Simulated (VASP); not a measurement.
BiB: relaxation of cell and atoms with PBEsol

System: BiB, a slab with vacuum.

```
B Bi
1.0
     3.59600    0.00000    0.00000
    -1.79800    3.11423    0.00000
     0.00000    0.00000   22.00000
B Bi
2 2
Direct
  0.33333 0.66667 0.53818
  0.33333 0.66667 0.46182
  0.66667 0.33333 0.58564
  0.66667 0.33333 0.41436
```

| Quantity | Value |
| --- | --- |
| Program | VASP 6.6.1 |
| Task | relaxation of cell and atoms |
| Functional | PBEsol |
| Potentials or basis | VASP PAW PBE potentials, release 64 (B, Bi_d) |
| Cutoff | 600 eV |
| k mesh | 12 × 12 × 1 |
| Occupations | fermi-dirac, width 0.05 eV |
| Spin | no spin polarisation |
| Dipole correction | yes |
| Further INCAR settings | ALGO = Normal; EDIFF = 1e-06; IBRION = 2; EDIFFG = -0.01; NSW = 80; ISIF = 3 |

```json
{"Relaxed cell": "a = 3.554 Å, b = 3.554 Å, c = 23.167 Å, α = 90.00°, β = 90.00°, γ = 120.00°", "Space group after relaxing (to 0.1 Å)": "P-6m2 (No. 187)", "Energy gained by relaxing": "62.2 meV/atom", "Ionic steps": "49", "Largest force after relaxing": "0.003 eV/Å", "Band gap on the k mesh": "zero (bands 18 and 19 overlap by 3.53 eV)"}
```

Forces in eV/Å, atoms in the order of the input:
```
B    0.000  0.000  0.003
B    0.000  0.000 -0.003
Bi   0.000  0.000  0.003
Bi   0.000  0.000 -0.003
```

The path:
```tsv
step	energy change (eV)	largest force (eV/Å)	pressure (GPa)	volume (Å³)
1	0.0000	1.6106	1.61	246.37
3	-0.2023	0.2945	0.19	259.87
5	-0.2152	0.3787	-0.30	263.87
7	-0.2299	0.6343	-0.23	262.16
9	-0.2423	0.1229	-0.08	259.86
11	-0.2460	0.0787	0.13	256.80
13	-0.2472	0.1133	-0.02	257.57
15	-0.2475	0.0043	-0.04	257.64
17	-0.2476	0.0216	0.00	257.17
19	-0.2476	0.0226	0.02	256.81
21	-0.2477	0.0319	0.00	257.00
23	-0.2477	0.0170	-0.01	257.05
25	-0.2478	0.0140	-0.03	256.92
27	-0.2478	0.0855	0.06	255.37
29	-0.2478	0.0514	0.04	256.07
31	-0.2479	0.0390	0.01	256.17
33	-0.2480	0.0209	0.02	255.62
35	-0.2482	0.1278	0.06	253.42
37	-0.2483	0.1041	0.05	253.88
39	-0.2484	0.1070	0.05	253.34
41	-0.2484	0.1080	0.06	253.02
43	-0.2485	0.0970	0.05	253.13
45	-0.2488	0.0118	0.04	253.30
47	-0.2489	0.0148	0.02	253.32
49	-0.2489	0.0031	0.01	253.47
```

Final structure:
```xyz
4
Lattice="3.5544 0.0000 0.0000 -1.7772 3.0782 0.0000 0.0000 0.0000 23.1670" Properties=species:S:1:pos:R:3 pbc="T T T"
B     0.0000    2.0521   12.3778
B     0.0000    2.0521   10.7893
Bi    1.7772    1.0261   13.6948
Bi    1.7772    1.0261    9.4722
```

Levels at points of the mesh, in eV from the Fermi level:
| k point | band 16 | band 17 | band 18 | band 19 | band 20 | band 21 |
| --- | --- | --- | --- | --- | --- | --- |
| (0.00, 0.00, 0.00) | 0.55 | 0.55 | 2.99 | 2.99 | 3.60 | 3.75 |
| (0.50, 0.00, 0.00) | -1.96 | -1.24 | -0.28 | 0.46 | 2.54 | 3.00 |

Run time: 48 min on 1 thread of Intel(R) Xeon(R) Platinum 8559C (Emerald Rapids), on a shared host, peak memory 0.51 GiB.

Caveat: the PAW data sets were made with another functional, which shifts forces and pressure a little; spin-orbit coupling is left out, which moves the levels of the heavy elements.

Refining the calculation:

There is a fault in the input of the VASP run above. ISIF = 3 relaxes the whole cell, including the vector across the vacuum. That length has no physical value to relax to, so the relaxed volume means nothing, and if the vacuum shrinks the periodic images begin to interact. Only the in-plane vectors should relax.

So the calculation was run again with this line in the INCAR, and nothing else changed:

```
LATTICE_CONSTRAINTS = .TRUE. .TRUE. .FALSE.
```

|  | first run | second run |
| --- | --- | --- |
| length of the vector across the vacuum (Å) | 23.167 | 22.000 |
| relaxed length of the first cell vector (Å) | 3.554 | 3.554 |
| relaxed length of the second cell vector (Å) | 3.554 | 3.554 |

The first run's third vector and volume are artefacts of the relaxation. The in-plane vectors agree to 0.002 Å, so those stand.

Both runs used VASP 6.6.1, the later one in a build with local bug fixes that don't change this comparison. The second took 15 min on one core of an Intel Xeon 6975P-C, on a shared host.

Launch command:

```sh
cat potpaw_PBE.64/B/POTCAR potpaw_PBE.64/Bi_d/POTCAR > POTCAR
mpirun -np 1 vasp_std > vasp.out
```
